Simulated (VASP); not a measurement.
Input of a VASP 6.6.1 run:

The input POSCAR:

```
WS2
1.0
    3.1835163552      0.0000000000      0.0000000000
   -1.5917581776      2.7570060369      0.0000000000
    0.0000000000      0.0000000000     16.9505778900
W S
1 2
Direct
    0.0000000000      0.0000000000      0.0000000000
    0.3333333333      0.6666666667      0.0920005100
    0.3333333333      0.6666666667      0.9079994900
```

The input INCAR.step1:

```
SYSTEM = WS2
PREC = Accurate
ENCUT = 500
EDIFF = 1E-8
ISMEAR = 0
SIGMA = 0.01
LREAL = .FALSE.
LASPH = .TRUE.
NELM = 80
ALGO = Normal
LWAVE = .TRUE.
LCHARG = .FALSE.
GGA = PS
```

Contents of INCAR.step2:

```
SYSTEM = WS2
PREC = Accurate
ENCUT = 500
EDIFF = 1E-8
ISMEAR = 0
SIGMA = 0.01
LREAL = .FALSE.
LASPH = .TRUE.
NELM = 1
ALGO = Exact
LWAVE = .TRUE.
LCHARG = .FALSE.
GGA = PS
NBANDS = 457
LOPTICS = .TRUE.
ISTART = 1
```

The input INCAR.step3:

```
SYSTEM = WS2
PREC = Accurate
ENCUT = 500
EDIFF = 1E-8
ISMEAR = 0
SIGMA = 0.01
LREAL = .FALSE.
LASPH = .TRUE.
ALGO = EVGW0
LWAVE = .FALSE.
LCHARG = .FALSE.
GGA = PS
NELMGW = 1
NBANDS = 457
ENCUTGW = 120.0
NOMEGA = 48
PRECFOCK = Fast
ISTART = 1
NBANDSGW = 21
```

File KPOINTS:

```
Automatic mesh
0
G
  6 6 2
  0 0 0
```

Potentials or basis: VASP PAW PBE potentials, release 64 (W_sv_GW, S_GW).

Launch:

```console
$ cat potpaw_PBE.64/W_sv_GW/POTCAR potpaw_PBE.64/S_GW/POTCAR > POTCAR
$ cp INCAR.step1 INCAR
$ mpirun -np 1 vasp_std > vasp.out
$ cp INCAR.step2 INCAR
$ mpirun -np 1 vasp_std > vasp.out
$ cp INCAR.step3 INCAR
$ mpirun -np 1 vasp_std > vasp.out
```

(1) Predict the quasiparticle gap.

(2) Estimate the least direct quasiparticle gap.

(3) What does it give for the band gap of the starting levels on the mesh?

(4) Estimate the least direct gap of the starting levels on the mesh.

Results:

(1) 3.08 eV.

(2) 3.08 eV.

(3) 1.77 eV.

(4) 1.78 eV.

Caveat: the k points lie up to 0.38 Å⁻¹ apart; screening cutoff and mesh are small and nothing is extrapolated, so the quasiparticle values aren't converged; there is no dipole correction, which matters where the two faces differ; spin-orbit coupling is left out, which moves the levels of the heavy elements.

Checking the settings:

There is a warning in the output of the VASP run above:

```
Automatic setting of frequency mesh for GW failed. Frequency mesh
properly not suitable for determining QP energies. Consider
increasing number of kpoints.
```

The frequency grid, with NOMEGA = 48 and OMEGAMAX left to VASP, is too coarse for a Kohn–Sham gap of 1.77 eV. By default VASP stretches the grid to reach the deepest valence level, and W_sv_GW holds deep semicore states, so few points are left for the transitions near the gap. The warning speaks of k-points, but it appears when OMEGAMAX/NOMEGA is more than about half the Kohn–Sham gap, and a denser frequency grid ends it on the same k mesh.

So the calculation was run again with these lines in the INCAR, all else as before:

```
NOMEGA = 96
OMEGAMAX = 30
```

The warning no longer appears. A third run, with NOMEGA = 192, tests whether that is enough.

|  | first run | second run | third run |
| --- | --- | --- | --- |
| quasiparticle gap (eV) | 3.08 | 2.82 | 2.80 |

The coarse grid made the gap 0.26 eV wider than the second run's. Refining further moves it by only 0.02 eV, so about 2.80 eV is the value to keep from these settings. The k mesh, the bands and the response cutoff are unchanged, so this says nothing about their convergence.

All runs used VASP 6.6.1, the later ones in a build with local bug fixes that don't change this comparison. The second took 56 min on one core of an Intel Xeon 6975P-C, on a shared host.
